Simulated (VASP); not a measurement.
# MgO (Fmm2) in VASP: notebook, part 2 of 2

VASP 6.6.1.

### Step 3. Relaxation of cell and atoms, PBE

The input, INCAR:

```
SYSTEM = MgO
PREC = Accurate
ENCUT = 600
EDIFF = 1E-7
ISMEAR = 0
SIGMA = 0.1
LREAL = .FALSE.
LASPH = .TRUE.
NELM = 120
ALGO = Normal
ISIF = 3
LWAVE = .FALSE.
LCHARG = .FALSE.
GGA = PE
IBRION = 2
NSW = 90
EDIFFG = -0.04
GGA_COMPAT = .FALSE.
NELMIN = 4
```

The input, KPOINTS:

```
Automatic mesh
0
G
  6 6 6
  0 0 0
```

The input, POSCAR:

```
MgO
1.0
    0.0000000000      3.5539112877      2.9547124076
    2.0379140627      0.0000000000      2.9547124076
    2.0379140627      3.5539112877      0.0000000000
Mg O
2 2
Direct
    0.2079371506      0.7079371506      0.2920628494
    0.7079371506      0.2079371506      0.7920628494
    0.1666666667      0.5000000000      0.8333333333
    0.5000000000      0.1666666667      0.5000000000
```

Potentials or basis: VASP PAW PBE potentials, release 64 (Mg_sv, O).

Run with:

```sh
> cat potpaw_PBE.64/Mg_sv/POTCAR potpaw_PBE.64/O/POTCAR > POTCAR
> mpirun -np 1 vasp_std > vasp.out
```

OUTCAR:

```text
SYSTEM = MgO
   PREC = Accurate
   ENCUT = 600
   EDIFF = 1E-7
   ISMEAR = 0
   LREAL = .FALSE.
   LASPH = .TRUE.
   NELM = 120
   ISIF = 3
   GGA = PE
   IBRION = 2
   NSW = 90
   EDIFFG = -0.04
   NELMIN = 4

 ion  position               nearest neighbor table
   1  0.208  0.708  0.292-   2 2.04   2 2.04   3 2.04   4 2.04
   2  0.708  0.208  0.792-   1 2.04   1 2.04   4 2.04   3 2.04
   3  0.167  0.500  0.833-   4 1.36   2 2.04   1 2.04
   4  0.500  0.167  0.500-   3 1.36   2 2.04   1 2.04

  LATTYP: Found a face centered orthorhombic cell.
 ALAT       =     4.0758281254
 B/A-ratio  =     1.4498709547
 C/A-ratio  =     1.7438965424

  Lattice vectors:

 A1 = (   0.0000000000,   3.5539112877,   2.9547124076)
 A2 = (  -2.0379140627,   3.5539112877,   0.0000000000)
 A3 = (  -2.0379140627,   0.0000000000,   2.9547124076)

Analysis of symmetry for initial positions (statically):
=====================================================================
 Subroutine PRICEL returns:
 Original cell was already a primitive cell.

 Routine SETGRP: Setting up the symmetry group for a
 face centered orthorhombic supercell.

 Subroutine GETGRP returns: Found  4 space group operations
 (whereof  4 operations were pure point group operations)
 out of a pool of  8 trial point group operations.

The static configuration has the point symmetry C_2v.

Analysis of symmetry for dynamics (positions and initial velocities):
=====================================================================
 Subroutine PRICEL returns:
 Original cell was already a primitive cell.

 Routine SETGRP: Setting up the symmetry group for a
 face centered orthorhombic supercell.

 Subroutine GETGRP returns: Found  4 space group operations
 (whereof  4 operations were pure point group operations)
 out of a pool of  8 trial point group operations.

The dynamic configuration has the point symmetry C_2v.

 Subroutine INISYM returns: Found  4 space group operations
 (whereof  4 operations are pure point group operations),
 and found     1 'primitive' translations

----------------------------------------------------------------------------------------

                                     Primitive cell

  volume of cell :      42.7994

  direct lattice vectors                    reciprocal lattice vectors
     0.000000000  3.553911288  2.954712408    -0.245348913  0.140690062  0.169221207
     2.037914063  0.000000000  2.954712408     0.245348913 -0.140690062  0.169221207
     2.037914063  3.553911288  0.000000000     0.245348913  0.140690062 -0.169221207

  length of vectors
     4.621754088  3.589348010  4.096752271     0.329583980  0.329583980  0.329583980

  position of ions in fractional coordinates (direct lattice)
     0.207937151  0.707937151  0.292062849
     0.707937151  0.207937151  0.792062849
     0.166666667  0.500000000  0.833333333
     0.500000000  0.166666667  0.500000000

  ion indices of the primitive-cell ions
   primitive index   ion index
                 1           1
                 2           2
                 3           3
                 4           4

----------------------------------------------------------------------------------------

 KPOINTS: Automatic mesh

Automatic generation of k-mesh.
 Grid dimensions read from file:
 generate k-points for:    6    6    6

 Generating k-lattice:

  Cartesian coordinates                     Fractional coordinates (reciprocal lattice)
[... 52 lines left out ...]
   ISTART =      0    job   : 0-new  1-cont  2-samecut
   ICHARG =      2    charge: 1-file 2-atom 10-const
   ISPIN  =      1    spin polarized calculation?
   LNONCOLLINEAR =      F non collinear calculations
   LSORBIT =      F    spin-orbit coupling
   LASPH  =      T    aspherical Exc in radial PAW
   ENCUT  =  600.0 eV  44.10 Ry    6.64 a.u.   9.23  7.17  8.18*2*pi/ulx,y,z
   NELM   =    120;   NELMIN=  4; NELMDL= -5     # of ELM steps
   EDIFF  = 0.1E-06   stopping-criterion for ELM
   LREAL  =      F    real-space projection
   EDIFFG = -.4E-01   stopping-criterion for IOM
   NSW    =     90    number of steps for IOM
   IBRION =      2    ionic relax: 0-MD 1-quasi-New 2-CG
   NFREE  =      1    steps in history (QN), initial steepest desc. (CG)
   ISIF   =      3    stress and relaxation
   ISYM   =      2    0-nonsym 1-usesym 2-fastsym
   POTIM  = 0.5000    time-step for ionic-motion
   TEBEG  =    0.0;   TEEND  =   0.0 temperature during run
   PSTRESS=    0.0 pullay stress
   NELECT =      32.0000    total number of electrons
   NUPDOWN=      -1.0000    fix difference up-down
   EMIN   =  10.00;   EMAX   =-10.00  energy-range for DOS
   EFERMI =   0.00;   METHOD = LEGACY
   ISMEAR =     0;   SIGMA  =   0.10  broadening in eV -4-tet -1-fermi 0-gaus
   EFERMI_NEDOS =   21; number of points for ismear=-14 and -15
   IALGO  =     38    algorithm
   IMIX   =      4    mixing-type and parameters
     AMIX     =   0.40;   BMIX     =  1.00
     AMIX_MAG =   1.60;   BMIX_MAG =  1.00
  volume/ion in A,a.u.               =      10.70        72.21
  Fermi-wavevector in a.u.,A,eV,Ry     =   1.485864  2.807875 30.038814  2.207791
  Thomas-Fermi vector in A             =   2.599222
   LORBIT       =      0    0 simple, 1 ext, 2 COOP (PROOUT), +10 PAW based schemes
   GGA     = PE    functional components
   LHFCALC =     F    Hartree Fock is set to
   AEXX    =    0.0000 exact exchange contribution
   IVDW    =     0    specifies the selected vdW correction
   LEPSILON=     F    determine dielectric tensor
   LRPA    =     F    only Hartree local field effects (RPA)
 conjugate gradient relaxation of ions
 non-spin polarized calculation
 Gauss-broadening in eV      SIGMA  =   0.10
  energy-cutoff  :      600.00
  volume of cell :       42.80
 maximum number of plane-waves:      1442
 NGX is ok and might be reduce to    40
   NGX = 19   NGY = 15   NGZ = 17

--------------------------------------- Ionic step        1  -------------------------------------------

 number of electron      31.9999996 magnetization

 Free energy of the ion-electron system (eV)
  ---------------------------------------------------
  ext. energy  EPLUGINS =         0.00000000
  ---------------------------------------------------
  free energy    TOTEN  =       -10.58810276 eV

  energy without entropy =      -10.58532541  energy(sigma->0) =      -10.58671409

------------------------ aborting loop because EDIFF is reached ----------------------------------------

  FORCE on cell =-STRESS in cart. coord.  units (eV):
  Direction    XX          YY          ZZ          XY          YZ          ZX
  --------------------------------------------------------------------------------------
  -------------------------------------------------------------------------------------
  Total       30.3005147      5.0249789      2.9535237      0.0000000      0.0000000      0.0000000
  in kB     1134.2869301    188.1079551    110.5639065      0.0000000      0.0000000      0.0000000
  external PRESSURE =     477.6529305 kB  Pullay stress =       0.0000000 kB
[... 95 lines left out ...]
  FREE ENERGIE OF THE ION-ELECTRON SYSTEM (eV)
  ---------------------------------------------------
  free  energy   TOTEN  =       -15.4457638234 eV

  energy  without entropy=      -15.4388184257  energy(sigma->0) =      -15.44229112

 E-fermi :   2.5235     XC(G=0): -10.0059

 val. band max:        2.1268259643   @ k =   0.5000   0.5000   0.0000
 cond. band min:       3.6515654365   @ k =   0.0000   0.0000   0.0000
 fundamental gap:      1.5247394722
 Fermi energy:         2.5235394862

 k-point     1 :       0.0000    0.0000    0.0000
  band No.  band energies     occupation
      1     -70.9965      2.00000
      2     -70.9732      2.00000
      3     -37.9637      2.00000
      4     -37.9542      2.00000
      5     -37.7900      2.00000
      6     -37.7526      2.00000
[... 541 lines left out ...]
     19      12.0439      0.00000
     20      12.9931      0.00000

 [... further k-points ...]

[... ionic steps 4 to 33 ...]

--------------------------------------- Ionic step       34  -------------------------------------------

 number of electron      31.9999998 magnetization

------------------------ aborting loop because EDIFF is reached ----------------------------------------
[... 71 lines left out ...]
--------------------------------------- Ionic step       36  -------------------------------------------

 number of electron      32.0000001 magnetization

 Free energy of the ion-electron system (eV)
  ---------------------------------------------------
  ext. energy  EPLUGINS =         0.00000000
  ---------------------------------------------------
  free energy    TOTEN  =       -20.82899403 eV

  energy without entropy =      -20.82899403  energy(sigma->0) =      -20.82899403

 E-fermi :   1.9791     XC(G=0):  -9.6546

 val. band max:        1.5586891242   @ k =   0.5000   0.5000   0.0000
 cond. band min:       3.2108396140   @ k =   0.0000   0.0000   0.0000
 fundamental gap:      1.6521504898
 Fermi energy:         1.9790613152

 k-point     1 :       0.0000    0.0000    0.0000
  band No.  band energies     occupation
      1     -71.3463      2.00000
      2     -71.3237      2.00000
      3     -38.3046      2.00000
      4     -38.3023      2.00000
      5     -38.1582      2.00000
      6     -38.1087      2.00000
[... 574 lines left out ...]
  FREE ENERGIE OF THE ION-ELECTRON SYSTEM (eV)
  ---------------------------------------------------
  free  energy   TOTEN  =       -20.8289940254 eV

  energy  without entropy=      -20.8289940254  energy(sigma->0) =      -20.82899403

 reached required accuracy - stopping structural energy minimisation
```

CONTCAR:

```text
MgO
   1.00000000000000
     0.0000000000000000    2.8506920669628442    3.2860275908487742
     2.6274701505673130    0.0000000000000000    3.2860275908487742
     2.6274701505673130    2.8506920669628442    0.0000000000000000
  Mg              O
     2     2
Direct
     0.1454059260643976    0.6457745155167386    0.3542254844832618
     0.6457745155167387    0.1454059260643976    0.8545940739356025
     0.1458671921333374    0.6454933341855351    0.8541328078666623
     0.6454933341855351    0.1458671921333374    0.3545066658144645

  0.00000000E+00  0.00000000E+00  0.00000000E+00
  0.00000000E+00  0.00000000E+00  0.00000000E+00
  0.00000000E+00  0.00000000E+00  0.00000000E+00
  0.00000000E+00  0.00000000E+00  0.00000000E+00
```

Run time: 13 min. Hardware: 1 thread of Intel Xeon 6975P-C (Granite Rapids), shared host; peak memory 0.22 GiB.

What came out:

- Free energy: -20.8290 eV
- Relaxed volume: 12.31 Å³/atom
- Relaxed cell: a = 4.350 Å, b = 4.207 Å, c = 3.877 Å, α = 64.96°, β = 61.19°, γ = 53.85°
- Space group after relaxing (to 0.05 Å): Pmmm (No. 47)
- Energy gained by relaxing: 2560.2 meV/atom
- Ionic steps: 36
- Pressure after relaxing: -0.1 GPa
- Largest force after relaxing: 0.013 eV/Å
- Band gap on the k mesh: 1.65 eV, indirect (least direct gap 1.77 eV)

Forces on the atoms (eV/Å):
```
Mg   0.000  0.008  0.001
Mg   0.000 -0.008  0.001
O    0.013  0.000 -0.001
O   -0.013  0.000 -0.001
```

Stress tensor (GPa, compression positive):
```
-0.33  0.00  0.00
 0.00 -0.21  0.00
 0.00  0.00  0.30
```

Step by step:
```tsv
step	energy change (eV)	largest force (eV/Å)	pressure (GPa)	volume (Å³)
1	0.0000	5.3820	47.77	42.80
2	-3.8597	1.0900	-41.92	64.19
3	-4.8577	2.1144	-18.68	56.99
4	-7.1273	1.0900	-53.67	52.00
5	-7.7528	1.0326	-43.99	53.82
6	-9.0115	1.6176	-7.74	43.33
7	-9.1947	1.1745	-20.00	45.66
8	-9.8175	0.7035	-0.36	43.66
9	-9.8180	0.7154	-0.78	43.71
10	-9.8483	0.5280	-0.36	43.55
11	-9.8726	0.4420	0.84	43.21
12	-9.8853	0.3779	0.89	43.30
13	-9.9139	0.2418	0.89	43.59
14	-9.9291	0.4797	0.40	44.16
15	-9.9330	0.4951	0.55	44.20
16	-9.9443	0.5425	1.00	44.30
17	-9.9656	0.6423	1.83	44.52
18	-10.0024	0.8554	3.17	44.95
19	-10.0488	1.3041	4.52	45.82
20	-10.1045	1.0186	3.54	46.42
21	-10.1846	0.5424	0.55	48.24
22	-10.1849	0.5926	0.31	48.40
23	-10.2052	0.5047	0.20	48.64
24	-10.2242	0.2362	-0.13	49.35
25	-10.2254	0.2902	-0.06	49.21
26	-10.2305	0.1767	0.24	49.23
27	-10.2324	0.1794	0.57	49.25
28	-10.2354	0.1130	-0.61	49.42
29	-10.2355	0.0993	-0.95	49.47
30	-10.2374	0.0823	-0.19	49.29
31	-10.2375	0.1054	0.09	49.23
32	-10.2384	0.0768	0.13	49.21
33	-10.2398	0.0969	0.23	49.16
34	-10.2399	0.1157	0.27	49.14
35	-10.2405	0.0728	0.13	49.17
36	-10.2409	0.0127	-0.08	49.23
```

Final structure:
```
Mg O
1.0
     0.00000    2.85069    3.28603
     2.62747    0.00000    3.28603
     2.62747    2.85069    0.00000
Mg O
2 2
Direct
  0.14541 0.64577 0.35423
  0.64577 0.14541 0.85459
  0.14587 0.64549 0.85413
  0.64549 0.14587 0.35451
```

Caveat: the cutoff is under 1.25 times the usual one of these potentials, so pressure, stress and relaxed cells hold a basis-set (Pulay) error; the volume moved by over 15 % at a fixed basis, so the end points are rough.

Refining the calculation:

There is a fault in the input of one of the VASP runs behind these results (MgO, PBE, 6×6×6 mesh, Mg_sv). ENCUT = 600 eV leaves little margin over the default cutoff (ENMAX) of the Mg_sv potential. An incomplete basis shows most in the stress, where it acts as a false pressure (Pulay stress), and so also in a relaxed cell. The usual choice for stresses is about 1.3 times the largest ENMAX.

The run was repeated with this line in the INCAR, and nothing else changed:

```
ENCUT = 650
```

|  | first run | second run |
| --- | --- | --- |
| relaxed volume per atom (Å³) | 12.31 | 12.95 |
| relaxed length of the first cell vector (Å) | 4.350 | 4.432 |
| relaxed length of the second cell vector (Å) | 4.207 | 4.328 |
| relaxed length of the third cell vector (Å) | 3.877 | 3.907 |
| gap on the k mesh (eV) | 1.65 | 1.69 |

With the change the relaxed volume per atom grows by 0.64 Å³ (5.2 %). As far as this setting goes, the second run's values are the better ones. But the second run ends far from its input cell, whose plane waves it kept, so it should be relaxed again from there. The other settings and the input cell are as before, and weren't tested.

Both runs used VASP 6.6.1, the later one in a build with local bug fixes that don't change this comparison. The second took 18 min on one core of an Intel Xeon Platinum 8375C, on a shared host.
